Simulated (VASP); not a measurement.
# MgC2 (P4_2/mnm) in VASP: a series of runs, part 2 of 3

VASP 6.6.1. Earlier steps stand in the parts before.

## Step 3: Single point, PBE

This run uses another cell than the first one, of 13.10 Å³/atom, 0.990 times its volume.

The input, INCAR:

```
SYSTEM = MgC2
PREC = Accurate
ENCUT = 520
EDIFF = 1E-6
ISMEAR = -1
SIGMA = 0.05
LREAL = .FALSE.
LASPH = .TRUE.
NELM = 100
ALGO = Normal
ISIF = 2
LWAVE = .FALSE.
LCHARG = .TRUE.
GGA = PE
LELF = .TRUE.
LVHAR = .TRUE.
NBANDS = 19
```

The input, KPOINTS:

```
regular mesh
0
G
  5 5 5
  0 0 0
```

The input, POSCAR:

```
MgC2
1.0
    3.9507770000      0.0000000000      0.0000000000
    0.0000000000      3.9507770000      0.0000000000
    0.0000000000      0.0000000000      5.0369598900
Mg C
2 4
Direct
    0.0000000000      0.0000000000      0.5000000000
    0.5000000000      0.5000000000      0.0000000000
    0.3876550000      0.6123450000      0.5000000000
    0.1123450000      0.1123450000      0.0000000000
    0.6123450000      0.3876550000      0.5000000000
    0.8876550000      0.8876550000      0.0000000000
```

Potentials or basis: VASP PAW PBE potentials, release 64 (Mg, C).

Started as:

```console
> cat potpaw_PBE.64/Mg/POTCAR potpaw_PBE.64/C/POTCAR > POTCAR
> mpirun -np 1 vasp_std > vasp.out
```

OUTCAR:

```text
SYSTEM = MgC2
   PREC = Accurate
   ENCUT = 520
   EDIFF = 1E-6
   ISMEAR = -1
   LREAL = .FALSE.
   LASPH = .TRUE.
   NELM = 100
   ISIF = 2
   GGA = PE

 ion  position               nearest neighbor table
   1  0.000  0.000  0.500-   3 2.17   5 2.17   4 2.60   6 2.60   4 2.60   6 2.60   5 2.86   3 2.86
                             5 2.86   3 2.86
   2  0.500  0.500  0.000-   4 2.17   6 2.17   5 2.60   3 2.60   3 2.60   5 2.60   4 2.86   4 2.86
                             6 2.86   6 2.86
   3  0.388  0.612  0.500-   5 1.26   1 2.17   2 2.60   2 2.60   1 2.86   1 2.86
   4  0.112  0.112  0.000-   6 1.26   2 2.17   1 2.60   1 2.60   2 2.86   2 2.86
   5  0.612  0.388  0.500-   3 1.26   1 2.17   2 2.60   2 2.60   1 2.86   1 2.86
   6  0.888  0.888  0.000-   4 1.26   2 2.17   1 2.60   1 2.60   2 2.86   2 2.86

  LATTYP: Found a simple tetragonal cell.
 ALAT       =     3.9507770000
 C/A-ratio  =     1.2749289292

  Lattice vectors:

 A1 = (   3.9507770000,   0.0000000000,   0.0000000000)
 A2 = (   0.0000000000,   3.9507770000,   0.0000000000)
 A3 = (   0.0000000000,   0.0000000000,   5.0369598900)

Analysis of symmetry for initial positions (statically):
=====================================================================
 Subroutine PRICEL returns:
 Original cell was already a primitive cell.

 Routine SETGRP: Setting up the symmetry group for a
 simple tetragonal supercell.

 Subroutine GETGRP returns: Found 16 space group operations
 (whereof  8 operations were pure point group operations)
 out of a pool of 16 trial point group operations.

The static configuration has the point symmetry D_2h.
 The point group associated with its full space group is D_4h.

Analysis of symmetry for dynamics (positions and initial velocities):
=====================================================================
 Subroutine PRICEL returns:
 Original cell was already a primitive cell.

 Routine SETGRP: Setting up the symmetry group for a
 simple tetragonal supercell.

[... 129 lines left out ...]
  Thomas-Fermi vector in A             =   2.171738
   LORBIT       =      0    0 simple, 1 ext, 2 COOP (PROOUT), +10 PAW based schemes
   GGA     = PE    functional components
   LHFCALC =     F    Hartree Fock is set to
   AEXX    =    0.0000 exact exchange contribution
   IVDW    =     0    specifies the selected vdW correction
   LEPSILON=     F    determine dielectric tensor
   LRPA    =     F    only Hartree local field effects (RPA)
 non-spin polarized calculation
  energy-cutoff  :      520.00
  volume of cell :       78.62
 maximum number of plane-waves:      2150
 NGX is ok and might be reduce to    30
   NGX = 15   NGY = 15   NGZ = 19

 number of electron      20.0000000 magnetization

 Free energy of the ion-electron system (eV)
  ---------------------------------------------------
  ext. energy  EPLUGINS =         0.00000000
  ---------------------------------------------------
  free energy    TOTEN  =       -37.37713164 eV

  energy without entropy =      -37.37713164  energy(sigma->0) =      -37.37713164

 E-fermi :   2.1044     XC(G=0):  -9.4640

 val. band max:        0.9651617382   @ k =   0.4000   0.4000   0.4000
 cond. band min:       3.6675576467   @ k =   0.0000   0.0000   0.0000
 fundamental gap:      2.7023959085
 Fermi energy:         2.1044311713

 k-point     1 :       0.0000    0.0000    0.0000
  band No.  band energies     occupation
      1     -11.8081      2.00000
      2     -10.9677      2.00000
      3      -2.3627      2.00000
      4      -1.9746      2.00000
      5      -1.9746      2.00000
      6      -1.9320      2.00000
[... 373 lines left out ...]
      6      -1.3850      2.00000
[... 11 lines left out ...]
     18      11.6356      0.00000
     19      11.8627      0.00000

------------------------ aborting loop because EDIFF is reached ----------------------------------------

  FORCE on cell =-STRESS in cart. coord.  units (eV):
  Direction    XX          YY          ZZ          XY          YZ          ZX
  --------------------------------------------------------------------------------------
  -------------------------------------------------------------------------------------
  Total       -0.3648461     -0.3648461     -0.5919605     -0.0000000      0.0000000      0.0000000
  in kB       -7.4350999     -7.4350999    -12.0634010     -0.0000000      0.0000000      0.0000000
  external PRESSURE =      -8.9778670 kB  Pullay stress =       0.0000000 kB

 VOLUME and BASIS-vectors are now :
 -----------------------------------------------------------------------------
  energy-cutoff  :      520.00
  volume of cell :       78.62
      direct lattice vectors                 reciprocal lattice vectors
     3.950777000  0.000000000  0.000000000     0.253114767  0.000000000  0.000000000
     0.000000000  3.950777000  0.000000000     0.000000000  0.253114767  0.000000000
     0.000000000  0.000000000  5.036959890     0.000000000  0.000000000  0.198532452

 POSITION                                       TOTAL-FORCE (eV/Angst)
 -----------------------------------------------------------------------------------
      0.00000      0.00000      2.51848         0.000000     -0.000000     -0.000000
      1.97539      1.97539      0.00000         0.000000     -0.000000     -0.000000
      1.53154      2.41924      2.51848        -0.025498      0.025498      0.000000
      0.44385      0.44385      0.00000         0.025498      0.025498      0.000000
      2.41924      1.53154      2.51848         0.025498     -0.025498     -0.000000
      3.50693      3.50693      0.00000        -0.025498     -0.025498     -0.000000
 -----------------------------------------------------------------------------------
    total drift:                               -0.000000     -0.000000      0.000000

  FREE ENERGIE OF THE ION-ELECTRON SYSTEM (eV)
  ---------------------------------------------------
  free  energy   TOTEN  =       -37.3771316434 eV

  energy  without entropy=      -37.3771316434  energy(sigma->0) =      -37.37713164
```

OSZICAR:

```text
N       E                     dE             d eps       ncg     rms          rms(c)
DAV:   1     0.417022617227E+02    0.41702E+02   -0.83738E+03   684   0.890E+02
DAV:   2    -0.380306569101E+02   -0.79733E+02   -0.75445E+02   896   0.155E+02
DAV:   3    -0.430486666648E+02   -0.50180E+01   -0.49835E+01   828   0.386E+01
DAV:   4    -0.431021694257E+02   -0.53503E-01   -0.53465E-01   823   0.484E+00
DAV:   5    -0.431028768387E+02   -0.70741E-03   -0.70736E-03   815   0.537E-01    0.117E+01
DAV:   6    -0.379091273685E+02    0.51937E+01   -0.80419E+00   750   0.152E+01    0.538E+00
DAV:   7    -0.373841950791E+02    0.52493E+00   -0.26600E+00   863   0.904E+00    0.248E+00
DAV:   8    -0.373866332374E+02   -0.24382E-02   -0.17419E-01   799   0.222E+00    0.500E-01
DAV:   9    -0.373766729588E+02    0.99603E-02   -0.30945E-02   761   0.961E-01    0.205E-01
DAV:  10    -0.373770964660E+02   -0.42351E-03   -0.17645E-03   859   0.250E-01    0.491E-02
DAV:  11    -0.373771339966E+02   -0.37531E-04   -0.12395E-04   789   0.713E-02    0.190E-02
DAV:  12    -0.373771314416E+02    0.25550E-05   -0.42249E-06   841   0.132E-02    0.759E-03
DAV:  13    -0.373771316434E+02   -0.20176E-06   -0.38387E-06   839   0.120E-02
   1 F= -.37377132E+02 E0= -.37377132E+02  d E =-.327288E-10
```

Wall time 33 s (1 thread of AMD EPYC 7R43 (Zen 3), shared host); peak memory 0.15 GiB.

What came out:

* Free energy: -37.3771 eV
* Pressure: -0.9 GPa
* Largest force: 0.036 eV/Å
* Band gap on the k mesh: 2.70 eV, indirect (least direct gap 3.00 eV)

Forces on the atoms (eV/Å):
```
Mg   0.000  0.000  0.000
Mg   0.000  0.000  0.000
C   -0.025  0.025  0.000
C    0.025  0.025  0.000
C    0.025 -0.025  0.000
C   -0.025 -0.025  0.000
```

Stress tensor (GPa, compression positive):
```
-0.74  0.00  0.00
 0.00 -0.74  0.00
 0.00  0.00 -1.21
```

Levels at points of the mesh, in eV from the valence-band top:
```csv
k point,band 8,band 9,band 10,band 11,band 12,band 13
"(0.00, 0.00, 0.00)",-0.34,-0.30,-0.30,2.70,5.26,5.69
```

A k mesh can miss the band edges. PBE gaps usually lie below the measured ones, often by a third to a half.

[end of part 2 of 3]
